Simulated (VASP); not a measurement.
# ZrS2 (P-3m1) in VASP: further runs, part 2 of 2

VASP 6.6.1. The steps go on from the part before.

**3. G0W0 quasiparticle levels, PBE**

Contents of POSCAR:

```
ZrS2
1.0
    3.6743990828      0.0000000000      0.0000000000
   -1.8371995414      3.1821229494      0.0000000000
    0.0000000000      0.0000000000      5.8568562426
Zr S
1 2
Direct
    0.0000000000      0.0000000000      0.0000000000
    0.3333333333      0.6666666667      0.2462324613
    0.6666666667      0.3333333333      0.7537675387
```

Contents of INCAR.step1:

```
ALGO     = Normal         # electronic algorithm
EDIFF    = 1E-8           # SCF threshold, eV
ENCUT    = 500            # plane-wave cutoff, eV
GGA      = PE             # functional
ISMEAR   = 0              # smearing method
LASPH    = T              # aspherical terms in the spheres
LCHARG   = F              # write CHGCAR
LREAL    = F              # projectors in reciprocal space
LWAVE    = T              # write WAVECAR
NELM     = 100            # most SCF steps
PREC     = Accurate       # precision mode
SIGMA    = 0.01           # smearing width, eV
```

Contents of INCAR.step2:

```
ALGO     = Exact          # electronic algorithm
EDIFF    = 1E-8           # SCF threshold, eV
ENCUT    = 500            # plane-wave cutoff, eV
GGA      = PE             # functional
ISMEAR   = 0              # smearing method
ISTART   = 1            
LASPH    = T              # aspherical terms in the spheres
LCHARG   = F              # write CHGCAR
LOPTICS  = T              # frequency-dependent dielectric function
LREAL    = F              # projectors in reciprocal space
LWAVE    = T              # write WAVECAR
NBANDS   = 51             # bands
NELM     = 1              # most SCF steps
PREC     = Accurate       # precision mode
SIGMA    = 0.01           # smearing width, eV
```

Contents of INCAR.step3:

```
ALGO     = EVGW0          # electronic algorithm
EDIFF    = 1E-8           # SCF threshold, eV
ENCUT    = 500            # plane-wave cutoff, eV
ENCUTGW  = 60             # cutoff of the response function
GGA      = PE             # functional
ISMEAR   = 0              # smearing method
ISTART   = 1            
LASPH    = T              # aspherical terms in the spheres
LCHARG   = F              # write CHGCAR
LREAL    = F              # projectors in reciprocal space
LWAVE    = F              # write WAVECAR
NBANDS   = 51             # bands
NBANDSGW = 20           
NELMGW   = 1            
NOMEGA   = 48             # frequency points
PREC     = Accurate       # precision mode
PRECFOCK = Fast         
SIGMA    = 0.01           # smearing width, eV
```

Contents of KPOINTS:

```
k-points
0
Gamma
  6 6 2
```

Potentials or basis: VASP PAW PBE potentials, release 64 (Zr_sv_GW, S_GW).

Started as:

```
> cat potpaw_PBE.64/Zr_sv_GW/POTCAR potpaw_PBE.64/S_GW/POTCAR > POTCAR
> cp INCAR.step1 INCAR
> mpirun -np 1 vasp_std > vasp.out
> cp INCAR.step2 INCAR
> mpirun -np 1 vasp_std > vasp.out
> cp INCAR.step3 INCAR
> mpirun -np 1 vasp_std > vasp.out
```

OUTCAR:

```text
EDIFF = 1E-8
   ENCUT = 500
   ENCUTGW = 60
   GGA = PE
   ISMEAR = 0
   ISTART = 1
   LASPH = T
   LREAL = F
   NELMGW = 1
   PREC = Accurate
   PRECFOCK = Fast

 ion  position               nearest neighbor table
   1  0.000  0.000  0.000-
   2  0.333  0.667  0.246-
   3  0.667  0.333  0.754-

  LATTYP: Found a hexagonal cell.
 ALAT       =     3.6743990828
 C/A-ratio  =     1.5939630156

  Lattice vectors:

 A1 = (   3.6743990828,   0.0000000000,   0.0000000000)
 A2 = (  -1.8371995414,   3.1821229494,   0.0000000000)
[... 155 lines left out ...]
   IVDW    =     0    specifies the selected vdW correction
   LEPSILON=     F    determine dielectric tensor
   LRPA    =     F    only Hartree local field effects (RPA)
   LRPAFORCE           =     F    calculate RPA forces
   ENCUTGW             =  60.0    cutoff for response function in eV
   ENCUTGWSOFT         =  48.0    soft cutoff for Coulomb kernel in GW response function in eV
   ENCUTLF             =  -1.0    cutoff for local field effects
   NELMGW              =     1    number of iterations in solving QP/BSE equation
   NELMHF              =     1    number of iterations in the inner HF iteration
   NKREDLFX            =     1    NKREDLFY  =   1   NKREDLFZ  =   1
 non-spin polarized calculation
 Gauss-broadening in eV      SIGMA  =   0.01
  energy-cutoff  :      500.00
  volume of cell :       68.48
 maximum number of plane-waves:      1785
 NGX is ok and might be reduce to    28
  NGX = 16; NGY = 16; NGZ = 28
   NGX = 13   NGY = 13   NGZ = 21
 maximum number of plane-waves:        80
 NGX is ok and might be reduce to    10

 QP shifts <psi_nk| G(iteration)W_0 |psi_nk>: iteration 1
 for sc-GW calculations column KS-energies equals QP-energies in previous step
 and V_xc(KS)=  KS-energies - (<T + V_ion + V_H > + <T+V_H+V_ion>^1  + <V_x>^1)

 k-point   1 :       0.0000    0.0000    0.0000
  band No.  KS-energies  QP-energies   sigma(KS)   V_xc(KS)     V^pw_x(r,r')   Z            occupation Imag(sigma)

      1     -44.4355     -45.9607     -23.1926     -20.6816     -34.2679       0.6074       2.0000       1.5713
      2     -22.5069     -23.2846     -20.4761     -19.3170     -27.5480       0.6710       2.0000       0.9823
      3     -22.3525     -23.1472     -20.6640     -19.4963     -27.5967       0.6806       2.0000       0.8361
      4     -22.3525     -23.1472     -20.6640     -19.4963     -27.5967       0.6806       2.0000       0.8361
      5      -8.1376      -8.2274     -13.3387     -13.2036     -21.2370       0.6643       2.0000       1.6985
      6      -6.6354      -6.7103     -14.1894     -14.0782     -21.4794       0.6726       2.0000       1.3415
[... 311 lines left out ...]
      6      -6.8429      -6.8879     -14.1299     -14.0623     -21.5160       0.6665       2.0000       1.3718
[... 12 lines left out ...]
     19      13.1947      14.3177      -9.7918     -11.2204      -5.3225       0.7861       0.0000      -0.5566
     20      13.1947      14.3177      -9.7918     -11.2204      -5.3225       0.7861       0.0000      -0.5566
```

OUTCAR.step2:

```text
EDIFF = 1E-8
   ENCUT = 500
   GGA = PE
   ISMEAR = 0
[... 926 lines left out ...]
  --------------------------------------------------------------------------------------------------------------
     0.00000    13.72676    13.72676     8.69017    -0.00000    -0.00000     0.00000
     0.98166    16.00624    16.00624     9.66020    -0.00000    -0.00000     0.00000
     1.96332    15.18647    15.18647     7.92984     0.00000    -0.00000    -0.00000
     2.94497    -1.62949    -1.62949     0.91403    -0.00000     0.00000     0.00000
     3.92663     6.78256     6.78256     6.83431     0.00000     0.00000     0.00000
     4.90829     4.42722     4.42722     5.60984     0.00000    -0.00000     0.00000
[... 92 lines left out ...]
    96.20249     0.95273     0.95273     0.95306     0.00000     0.00000    -0.00000
    97.18414     0.95373     0.95373     0.95406     0.00000     0.00000    -0.00000
```

It took 14 min on 1 thread of Intel Xeon 8259CL, shared host; peak memory 1.2 GiB.

Results:

```yaml
Quasiparticle_gap: 1.89 eV
Least_direct_quasiparticle_gap: 2.72 eV
Band_gap_of_the_starting_levels_on_the_mesh: 0.88 eV
Least_direct_gap_of_the_starting_levels_on_the_mesh: 1.49 eV
```

Caveat: the k points lie up to 0.54 Å⁻¹ apart; screening cutoff and mesh are small and nothing is extrapolated, so the quasiparticle values aren't converged.

A closer look at the VASP input:

The output of the VASP run above holds a warning:

```
Automatic setting of frequency mesh for GW failed. Frequency mesh
properly not suitable for determining QP energies. Consider
increasing number of kpoints.
```

The frequency grid, with NOMEGA = 48 and OMEGAMAX left to VASP, is too coarse for a Kohn–Sham gap of 0.88 eV. By default VASP stretches the grid to reach the deepest valence level, and Zr_sv_GW holds deep semicore states, so few points are left for the transitions near the gap. The warning speaks of k-points, but it appears when OMEGAMAX/NOMEGA is more than about half the Kohn–Sham gap, and a denser frequency grid ends it on the same k mesh.

The run was repeated with these lines in the INCAR, and nothing else changed:

```
NOMEGA = 96
OMEGAMAX = 30
```

The warning no longer appears. A third run, with NOMEGA = 192, tests whether that is enough.

|  | first run | second run | third run |
| --- | --- | --- | --- |
| quasiparticle gap (eV) | 1.89 | 1.75 | 1.72 |
| least direct quasiparticle gap (eV) | 2.72 | 2.56 | 2.53 |

The coarse grid made the gap 0.14 eV wider than the second run's. Refining further moves it by only 0.03 eV, so about 1.72 eV is the value to keep from these settings. The k mesh, the bands and the response cutoff are unchanged, so this says nothing about their convergence.

All runs used VASP 6.6.1, the later ones in a build with local bug fixes that don't change this comparison. The second took 5.7 min on one core of an Intel Xeon 6975P-C, on a shared host.
